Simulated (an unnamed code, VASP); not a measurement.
## TiO2 in two plane-wave programs

One calculation is typed for both programs; each brings its own data sets. How far apart do they land? The cell is taken from a series of runs on this material, whose earlier steps may have relaxed, scaled, displaced or heated it; both programs get it as it stands.

Program: the unnamed code. Level of theory: plane waves, with VASP 6.6.1 beside it; G0W0 gap at LDA. Results are calculated unless marked as measured.

### Step 1. Set-up

It takes space group Pbcn (No. 60, orthorhombic). The conventional cell has a = 4.523 Å, b = 5.492 Å, c = 4.885 Å, α = 90.00°, β = 90.00°, γ = 90.00°. Ti has 6 O at 1.87 to 2.08 Å nearest. Nearest to O lie 3 Ti at 1.87 to 2.08 Å. Farther neighbours and most contacts between anions are not listed.

Coordinates:

```xyz
12
Lattice="4.5226 0.0000 0.0000 0.0000 5.4920 0.0000 0.0000 0.0000 4.8847" Properties=species:S:1:pos:R:3 pbc="T T T"
Ti    2.2613    3.6980    3.6635
Ti    0.0000    4.5400    1.2212
Ti    2.2613    1.7940    1.2212
Ti    0.0000    0.9520    3.6635
O     3.2897    3.4054    0.4007
O     1.0284    4.8326    4.4839
O     3.4942    4.8326    2.8430
O     1.2329    3.4054    2.0416
O     3.2897    2.0866    2.8430
O     1.0284    0.6594    2.0416
O     3.4942    0.6594    0.4007
O     1.2329    2.0866    4.4839
```

### Step 2. VASP: G0W0 gap, LDA

Quasiparticle shifts depend on high empty states and on the cores, so they are the hardest test of two PAW sets.

Lines of VASP's logs that name or quote its potential files are left out.

The run reads the wave functions of an earlier VASP run, which isn't shown here.

INCAR

```
SYSTEM = TiO2
PREC = Accurate
ENCUT = 440
ISMEAR = 0
SIGMA = 0.01
LREAL = .FALSE.
GGA = CA
NBANDS = 512
LASPH = .TRUE.
ALGO = EVGW0
NELMGW = 1
ENCUTGW = 140
NOMEGA = 64
PRECFOCK = Fast
NBANDSGW = 64
LWAVE = .FALSE.
LCHARG = .FALSE.
```

POSCAR

```
TiO2
1.0
    4.5226228022      0.0000000000      0.0000000000
    0.0000000000      5.4920213428      0.0000000000
    0.0000000000      0.0000000000      4.8846508757
Ti O
4 8
Direct
    0.5000000000      0.6733415454      0.7500000000
    0.0000000000      0.8266584546      0.2500000000
    0.5000000000      0.3266584546      0.2500000000
    0.0000000000      0.1733415454      0.7500000000
    0.7273856086      0.6200650065      0.0820369770
    0.2273856086      0.8799349935      0.9179630230
    0.7726143914      0.8799349935      0.5820369770
    0.2726143914      0.6200650065      0.4179630230
    0.7273856086      0.3799349935      0.5820369770
    0.2273856086      0.1200650065      0.4179630230
    0.7726143914      0.1200650065      0.0820369770
    0.2726143914      0.3799349935      0.9179630230
```

KPOINTS

```
Automatic mesh
0
Gamma
4 2 4
0 0 0
```

PAW data sets: Ti_sv_GW and O_GW (LDA family, release 64).

Command:

```bash
mpirun -np 16 vasp_std
```

Numbers of over 12 decimals in the logs are rounded to 6 here.

What it wrote:

```text
[banner, memory and clock lines left out]
running   16 mpi-ranks, on    1 nodes
 distrk:  each k-point on   16 cores,    1 groups
 distr:  one band on    1 cores,   16 groups

 POSCAR found type information on POSCAR TiO
 POSCAR found :  2 types and      12 ions
|                                                                             |
|           W    W    AA    RRRRR   N    N  II  N    N   GGGG   !!!           |
|           W    W   A  A   R    R  NN   N  II  NN   N  G    G  !!!           |
|           W    W  A    A  R    R  N N  N  II  N N  N  G       !!!           |
|           W WW W  AAAAAA  RRRRR   N  N N  II  N  N N  G  GGG   !            |
|           WW  WW  A    A  R   R   N   NN  II  N   NN  G    G                |
|           W    W  A    A  R    R  N    N  II  N    N   GGGG   !!!           |
|                                                                             |
|     For optimal performance we recommend to set                             |
|       NCORE = 2 up to number-of-cores-per-socket                            |
|     NCORE specifies how many cores store one orbital (NPAR=cpu/NCORE).      |
|     This setting can greatly improve the performance of VASP for DFT.       |
|     The default, NCORE=1 might be grossly inefficient on modern             |
|     multi-core architectures or massively parallel machines. Do your [...]  |
|     Unfortunately you need to use the default for GW and RPA                |
|     calculations (for HF NCORE is supported but not extensively tested      |
|     yet).                                                                   |
|                                                                             |

|                                                                             |
|           W    W    AA    RRRRR   N    N  II  N    N   GGGG   !!!           |
|           W    W   A  A   R    R  NN   N  II  NN   N  G    G  !!!           |
|           W    W  A    A  R    R  N N  N  II  N N  N  G       !!!           |
|           W WW W  AAAAAA  RRRRR   N  N N  II  N  N N  G  GGG   !            |
|           WW  WW  A    A  R   R   N   NN  II  N   NN  G    G                |
|           W    W  A    A  R    R  N    N  II  N    N   GGGG   !!!           |
|                                                                             |
|     The default for ENCUTGWSOFT is different in this version of VASP.       |
|     please manually set ENCUTGWSOFT =140 in the INCAR file.                 |
|                                                                             |

 LDA part: xc-table for (Slater(with rela. corr.)+CA(PZ))
 , standard interpolation
 found WAVECAR, reading the header
 POSCAR, INCAR and KPOINTS ok, starting setup
 FFT: planning ... GRIDC
 FFT: planning ... GRID_SOFT
 FFT: planning ... GRID
 reading WAVECAR
 the WAVECAR file was read successfully
 initial charge from wavefunction

 The Fermi energy was updated, please check that it is located mid-gap
 values below the HOMO (VB) or above the LUMO (CB) will cause erroneous energies
 E-fermi :   5.7109

 calculate exact exchange contribution
 the WAVEDER file was read successfully
energies w=
    0.000    0.000    1.091    0.000    2.180    0.000    3.264    0.000
    4.341    0.000    5.408    0.000    6.465    0.000    7.510    0.000
    8.541    0.000    9.559    0.000   10.563    0.000   11.553    0.000
   12.529    0.000   13.492    0.000   14.443    0.000   15.383    0.000
   16.313    0.000   17.235    0.000   18.150    0.000   19.060    0.000
   19.966    0.000   20.870    0.000   21.776    0.000   22.683    0.000
   23.596    0.000   24.515    0.000   25.445    0.000   26.387    0.000
   27.343    0.000   28.319    0.000   29.315    0.000   30.338    0.000
   31.389    0.000   32.475    0.000   33.599    0.000   34.768    0.000
   35.987    0.000   37.264    0.000   38.606    0.000   40.024    0.000
   41.527    0.000   43.129    0.000   44.843    0.000   46.688    0.000
   48.682    0.000   50.853    0.000   53.228    0.000   55.843    0.000
   58.745    0.000   61.988    0.000   65.644    0.000   69.801    0.000
   74.578    0.000   80.129    0.000   86.667    0.000   94.482    0.000
  103.992    0.000  115.812    0.000  130.895    0.000  150.790    0.000
  178.202    0.000  218.318    0.000  282.494    0.000  401.337    0.000
 responsefunction array rank=     480
 LDA part: xc-table for (Slater(with rela. corr.)+CA(PZ))
 , standard interpolation

 allocating   4 responsefunctions rank=   480
 shmem allocating  64 responsefunctions rank=   480
 response function shared by NCSHMEM nodes    1
 Doing            4  frequencies on each core in blocks of           64
NQ=   1    0.0000    0.0000    0.0000,
|.........|.........|.........|.........|.........|.........|.........|.........
 performed       2605000 updates of chi_q(r,r)
 total number of BLAS operations       4467.55 Gflops
NQ=   2    0.2500    0.0000    0.0000,
|.........|.........|.........|.........|.........|.........|.........|.........
 performed       5865000 updates of chi_q(r,r)
 total number of BLAS operations       9915.02 Gflops
NQ=   3    0.5000    0.0000    0.0000,
|.........|.........|.........|.........|.........|.........|.........|.........
 performed       8470000 updates of chi_q(r,r)
 total number of BLAS operations      14172.81 Gflops
NQ=   4    0.0000    0.5000    0.0000,
|.........|.........|.........|.........|.........|.........|.........|.........
 performed      11075000 updates of chi_q(r,r)
 total number of BLAS operations      18776.46 Gflops
NQ=   5    0.2500    0.5000    0.0000,
|.........|.........|.........|.........|.........|.........|.........|.........
 performed      14335000 updates of chi_q(r,r)
 total number of BLAS operations      24247.81 Gflops
NQ=   6    0.5000    0.5000    0.0000,
|.........|.........|.........|.........|.........|.........|.........|.........
 performed      16940000 updates of chi_q(r,r)
 total number of BLAS operations      28505.59 Gflops
NQ=   7    0.0000    0.0000    0.2500,
|.........|.........|.........|.........|.........|.........|.........|.........
 performed      20200000 updates of chi_q(r,r)
 total number of BLAS operations      33810.97 Gflops
NQ=   8    0.2500    0.0000    0.2500,
|.........|.........|.........|.........|.........|.........|.........|.........
 performed      23722000 updates of chi_q(r,r)
 total number of BLAS operations      39722.22 Gflops
NQ=   9    0.5000    0.0000    0.2500,
|.........|.........|.........|.........|.........|.........|.........|.........
 performed      26982000 updates of chi_q(r,r)
 total number of BLAS operations      45241.45 Gflops
NQ=  10    0.0000    0.5000    0.2500,
|.........|.........|.........|.........|.........|.........|.........|.........
 performed      30242000 updates of chi_q(r,r)
 total number of BLAS operations      50760.68 Gflops
NQ=  11    0.2500    0.5000    0.2500,
|.........|.........|.........|.........|.........|.........|.........|.........
 performed      33764000 updates of chi_q(r,r)
 total number of BLAS operations      56671.93 Gflops
NQ=  12    0.5000    0.5000    0.2500,
|.........|.........|.........|.........|.........|.........|.........|.........
 performed      37024000 updates of chi_q(r,r)
 total number of BLAS operations      62000.86 Gflops
NQ=  13    0.0000    0.0000    0.5000,
|.........|.........|.........|.........|.........|.........|.........|.........
 performed      39629000 updates of chi_q(r,r)
 total number of BLAS operations      66526.49 Gflops
NQ=  14    0.2500    0.0000    0.5000,
|.........|.........|.........|.........|.........|.........|.........|.........
 performed      42889000 updates of chi_q(r,r)
 total number of BLAS operations      72288.30 Gflops
NQ=  15    0.5000    0.0000    0.5000,
|.........|.........|.........|.........|.........|.........|.........|.........
 performed      45494000 updates of chi_q(r,r)
 total number of BLAS operations      76775.16 Gflops
NQ=  16    0.0000    0.5000    0.5000,
|.........|.........|.........|.........|.........|.........|.........|.........
 performed      48099000 updates of chi_q(r,r)
 total number of BLAS operations      81108.64 Gflops
NQ=  17    0.2500    0.5000    0.5000,
|.........|.........|.........|.........|.........|.........|.........|.........
 performed      51359000 updates of chi_q(r,r)
 total number of BLAS operations      86437.57 Gflops
NQ=  18    0.5000    0.5000    0.5000,
|.........|.........|.........|.........|.........|.........|.........|.........
 performed      53964000 updates of chi_q(r,r)
 total number of BLAS operations      90472.28 Gflops
 resolving degeneracies of screened two electron integrals

 calculate QP shifts <psi_nk| G(iteration)W_0 |psi_nk>: iteration 1
 entering main loop
```

From OUTCAR (step 2):

```text
ion  position               nearest neighbor table
   1  0.500  0.673  0.750-   6 1.87   7 1.87   5 1.94   8 1.94   9 2.08  12 2.08
   2  0.000  0.827  0.250-   5 1.87   8 1.87   7 1.94   6 1.94  10 2.08  11 2.08
   3  0.500  0.327  0.250-  10 1.87  11 1.87   9 1.94  12 1.94   5 2.08   8 2.08
   4  0.000  0.173  0.750-   9 1.87  12 1.87  11 1.94  10 1.94   6 2.08   7 2.08
   5  0.727  0.620  0.082-   2 1.87   1 1.94   3 2.08
   6  0.227  0.880  0.918-   1 1.87   2 1.94   4 2.08
   7  0.773  0.880  0.582-   1 1.87   2 1.94   4 2.08
   8  0.273  0.620  0.418-   2 1.87   1 1.94   3 2.08
   9  0.727  0.380  0.582-   4 1.87   3 1.94   1 2.08
  10  0.227  0.120  0.418-   3 1.87   4 1.94   2 2.08
  11  0.773  0.120  0.082-   3 1.87   4 1.94   2 2.08
  12  0.273  0.380  0.918-   4 1.87   3 1.94   1 2.08

  LATTYP: Found a simple orthorhombic cell.
 ALAT       =     4.5226228022
 B/A-ratio  =     1.0800482572
 C/A-ratio  =     1.2143443270

 Subroutine GETGRP returns: Found  8 space group operations
 (whereof  2 operations were pure point group operations)

The static configuration has the point symmetry S_2 .
 The point group associated with its full space group is D_2h.

 Found     18 irreducible k-points:

   k-points           NKPTS =     18   k-points in BZ     NKDIM =     32   number of bands    NBANDS=    512

   dimension x,y,z NGX =    32 NGY =   40 NGZ =   36
   dimension x,y,z NGXF=    64 NGYF=   80 NGZF=   72

   ENCUT  =  440.0 eV  32.34 Ry    5.69 a.u.   7.74  9.39  8.35*2*pi/ulx,y,z

   NELECT =      96.0000    total number of electrons

  energy-cutoff  :      440.00
  volume of cell :      121.33
      direct lattice vectors                 reciprocal lattice vectors
     4.522622802  0.000000000  0.000000000     0.221110635  0.000000000  0.000000000
     0.000000000  5.492021343  0.000000000     0.000000000  0.182082322  0.000000000
     0.000000000  0.000000000  4.884650876     0.000000000  0.000000000  0.204722922

 k-points in reciprocal lattice and weights: Automatic mesh
   0.00000000  0.00000000  0.00000000       0.031
   0.25000000  0.00000000  0.00000000       0.062
   0.50000000  0.00000000  0.00000000       0.031
   0.00000000  0.50000000  0.00000000       0.031
   0.25000000  0.50000000  0.00000000       0.062
   0.50000000  0.50000000  0.00000000       0.031
   0.00000000  0.00000000  0.25000000       0.062
   0.25000000  0.00000000  0.25000000       0.125
   0.50000000  0.00000000  0.25000000       0.062
[...]
0.25000000  0.50000000  0.50000000       0.062
   0.50000000  0.50000000  0.50000000       0.031

 E-fermi :   5.7109

 QP shifts <psi_nk| G(iteration)W_0 |psi_nk>: iteration 1
 for sc-GW calculations column KS-energies equals QP-energies in previous step
 and V_xc(KS)=  KS-energies - (<T + V_ion + V_H > + <T+V_H+V_ion>^1  + <V_x>^1)
 k-point   1 :       0.0000    0.0000    0.0000
  band No.  KS-energies  QP-energies   sigma(KS)   V_xc(KS)     V^pw_x(r,r')   Z            occupation Imag(sigma)
    ...
     45       3.8319       3.6961     -19.6777     -19.4853     -24.0067       0.7056       2.0000       0.2983
     46       4.0011       3.8925     -20.6974     -20.5477     -24.8860       0.7249       2.0000       0.2478
     47       4.4123       4.2762     -20.2311     -20.0408     -24.5660       0.7154       2.0000       0.2676
     48       4.4188       4.2678     -20.1630     -19.9516     -24.7060       0.7144       2.0000       0.2797
     49       7.0644       8.6606     -17.9092     -20.1382     -11.4603       0.7161       0.0000      -0.3177
     50       7.0795       8.6815     -17.9732     -20.2131     -11.5250       0.7152       0.0000      -0.3146
     51       7.2317       8.8551     -18.0393     -20.3249     -11.4288       0.7103       0.0000      -0.3287
     52       7.2389       8.8386     -17.8626     -20.1187     -11.1721       0.7091       0.0000      -0.3334
    ...

 k-point   2 :       0.2500    0.0000    0.0000
  band No.  KS-energies  QP-energies   sigma(KS)   V_xc(KS)     V^pw_x(r,r')   Z            occupation Imag(sigma)
    ...
     45       3.6703       3.5767     -20.2619     -20.1314     -24.4609       0.7167       2.0000       0.2757
     46       3.8605       3.6935     -19.6613     -19.4251     -24.2001       0.7070       2.0000       0.3008
     47       4.0193       3.9575     -19.9813     -19.8944     -24.0078       0.7114       2.0000       0.2687
     48       4.2795       4.1557     -20.0699     -19.8962     -24.4312       0.7129       2.0000       0.2785
     49       7.1958       8.7508     -17.8036     -19.9764     -11.5131       0.7157       0.0000      -0.3105
     50       7.2573       8.8529     -17.9575     -20.2039     -11.3351       0.7103       0.0000      -0.3328
     51       7.2603       8.8434     -18.0432     -20.2693     -11.5486       0.7111       0.0000      -0.3289
     52       7.5561       9.1248     -18.1855     -20.4203     -11.5955       0.7019       0.0000      -0.3467
    ...

 k-point   3 :       0.5000    0.0000    0.0000
  band No.  KS-energies  QP-energies   sigma(KS)   V_xc(KS)     V^pw_x(r,r')   Z            occupation Imag(sigma)
    ...
     45       3.8763       3.7613     -19.8029     -19.6401     -24.0518       0.7067       2.0000       0.2917
     46       3.8763       3.7613     -19.8029     -19.6401     -24.0518       0.7067       2.0000       0.2917
     47       4.1497       4.0401     -20.1034     -19.9496     -24.4422       0.7123       2.0000       0.2769
     48       4.1497       4.0401     -20.1034     -19.9496     -24.4422       0.7123       2.0000       0.2769
     49       7.4939       9.0396     -18.1889     -20.3809     -11.7558       0.7052       0.0000      -0.3387
     50       7.4939       9.0396     -18.1889     -20.3809     -11.7558       0.7052       0.0000      -0.3387
     51       7.6716       9.2370     -18.1914     -20.4444     -11.3601       0.6948       0.0000      -0.3697
     52       7.6716       9.2370     -18.1914     -20.4444     -11.3601       0.6948       0.0000      -0.3697
    ...

 k-point   4 :       0.0000    0.5000    0.0000
  band No.  KS-energies  QP-energies   sigma(KS)   V_xc(KS)     V^pw_x(r,r')   Z            occupation Imag(sigma)
    ...
     45       3.1766       2.9667     -19.6728     -19.3785     -24.2166       0.7131       2.0000       0.3142
     46       3.1766       2.9667     -19.6728     -19.3785     -24.2166       0.7131       2.0000       0.3142
     47       4.2712       4.1261     -20.0441     -19.8406     -24.4652       0.7128       2.0000       0.2796
     48       4.2712       4.1261     -20.0441     -19.8406     -24.4652       0.7128       2.0000       0.2796
     49       7.1833       8.7583     -17.9935     -20.2084     -11.5500       0.7111       0.0000      -0.3191
     50       7.1833       8.7583     -17.9935     -20.2084     -11.5500       0.7111       0.0000      -0.3191
     51       7.6646       9.1884     -18.6326     -20.8178     -12.2612       0.6973       0.0000      -0.3513
     52       7.6646       9.1884     -18.6326     -20.8178     -12.2612       0.6973       0.0000      -0.3513
    ...

[... 4 further parts left out ...]
```

### Rerun on a finer frequency grid

One setting of VASP's run of step 2 needs a second look, although the log doesn't warn of it: the frequency grid. With NOMEGA = 64 and the range left to VASP, the grid reaches 401 eV, and near 10 eV its points lie 1.00 eV apart. A coarse grid also brings a wide broadening, because the default CSHIFT goes as OMEGAMAX/NOMEGA, and that shifts the quasiparticle levels.

The cure is more frequencies, with the end of the grid's dense part (OMEGAMAX) set by hand. CSHIFT is fixed as well, or the broadening would change with every grid. After a fresh ground state and empty bands, the GW step runs with these changes:

```diff
-NOMEGA = 64
+NOMEGA = 384
+MAXMEM = 1400
+OMEGAMAX = 30
+CSHIFT = 0.2
```

MAXMEM only caps each rank's memory. One finer run alone wouldn't show convergence, so it is part of a series:

| run | NOMEGA | OMEGAMAX (eV) | CSHIFT (eV) | spacing near 10 eV (eV) | gap (eV) |
| --- | --- | --- | --- | --- | --- |
| first run | 64 | default | default | 1.00 | 4.240 |
| the same again | 64 | default | default | 1.00 | 4.240 |
| test | 192 | 30 | 0.4 | 0.31 | 4.150 |
| test | 192 | 30 | 0.2 | 0.31 | 4.125 |
| rerun | 384 | 30 | 0.2 | 0.15 | 4.136 |

Doubling the grid from 192 to 384 points moves the gap by 11 meV. Halving the broadening from 0.4 to 0.2 eV moves it by 25 meV. So the frequency integration is now good to about 0.03 eV. The first run was on 16 MPI ranks of Intel Xeon Platinum 8259CL at 2.50GHz (Skylake/Cascade Lake), shared host. The new runs used another build of VASP 6.6.1, on 32 MPI ranks of AMD EPYC (Zen 3) in a virtual machine, shared host.

The quasiparticle gap on this mesh is 4.14 eV, not 4.24 eV: the first grid put it 0.10 eV (3 %) too high. The smallest direct gap goes from 4.38 to 4.27 eV. Anything else that rests on VASP's first quasiparticle levels still carries the first grid's error. The reruns keep the bands, response cutoff and k mesh of the first, so they say nothing about convergence in those.

[end of part 1 of 2]

[Lines on the potential files, build, host, timing and source positions are cut from VASP's logs without a mark.]

[Logs are printed without paths, hosts, clocks, repeated set-up lines and the standing remarks that a program may print on its own settings, such as how far it seeks lower states.]

[Hosts, paths, dates, database ids (printed as entryN), source tags and the programs' standing remarks are cut or masked in the printed files.]
